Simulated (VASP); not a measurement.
The system is Be3Ga.

```
Be Ga
1.0
     3.38974    0.00000    0.00000
     0.00000    3.38974    0.00000
     0.00000    0.00000    3.35490
Be Ga
3 1
Direct
  0.00000 0.50000 0.50000
  0.50000 0.00000 0.50000
  0.50000 0.50000 0.00000
  0.00000 0.00000 0.00000
```

* Program: VASP 6.6.1
* Task: relaxation of cell and atoms
* Functional: PBE
* Potentials or basis: VASP PAW PBE potentials, release 64 (Be, Ga_d)
* Cutoff: 600 eV
* k mesh: 6 × 6 × 6
* Occupations: gaussian, width 0.1 eV
* Spin: no spin polarisation

At the start: pressure 11.3 GPa; volume 9.64 Å³/atom.

Question: Where does the relaxation end?

Answer: Over 5 steps the energy falls by 32.0 meV/atom and the volume is 10.56 Å³/atom (+9.6 %); space group Pm-3m (No. 221, to 0.05 Å).

The path:
```csv
step,energy change (eV),largest force (eV/Å),pressure (GPa),volume (Å³)
1,0.0000,0.0000,11.35,38.55
2,-0.1273,0.0000,-0.42,42.48
3,-0.1275,0.0000,-0.08,42.33
4,-0.1274,0.0000,0.21,42.25
5,-0.1279,0.0000,0.19,42.25
```

Final structure:
```
CELL_PARAMETERS angstrom
3.48329 0.00000 0.00000
0.00000 3.48329 0.00000
0.00000 0.00000 3.48182
ATOMIC_POSITIONS crystal
Be 0.00000 0.50000 0.50000
Be 0.50000 0.00000 0.50000
Be 0.50000 0.50000 0.00000
Ga 0.00000 0.00000 0.00000
```

Time and hardware: the PBE cell relaxation behind this (4 atoms in its input) took 36 s on one MPI rank of Intel Xeon 6975P-C (Granite Rapids). Launch command: `mpirun -np 1 vasp_std > vasp.out`. The host was shared, so the time is rough.

A closer look at the VASP input:

The output of the VASP run above holds a warning:

```
Your highest band is occupied at some k-points! Unless you are
performing a calculation for an insulator or semiconductor, without
unoccupied bands, you have included TOO FEW BANDS!! Please increase
the parameter NBANDS in file INCAR to ensure that the highest band
is unoccupied at all k-points. It is always recommended to include
a few unoccupied bands to accelerate the convergence of
molecular-dynamics runs (even for insulators or semiconductors),
since the presence of unoccupied bands improves wavefunction
prediction and helps to suppress 'band-crossings'.
```

With 13 bands the highest one wasn't always empty. A run without an empty band can't tell whether further states should be occupied, and if they should, its results are off.

So the calculation was run again with this line in the INCAR, all else as before:

```
NBANDS = 19
```

The warning no longer appears.

|  | first run | second run |
| --- | --- | --- |
| relaxed volume per atom (Å³) | 10.56 | 10.60 |
| relaxed length of the first cell vector (Å) | 3.483 | 3.492 |
| relaxed length of the third cell vector (Å) | 3.482 | 3.478 |

Here the values hardly move, which could only be known by checking.

Both runs used VASP 6.6.1, the later one in a build with local bug fixes. The second took 33 s on one core of an Intel Xeon 6975P-C, on a shared host.
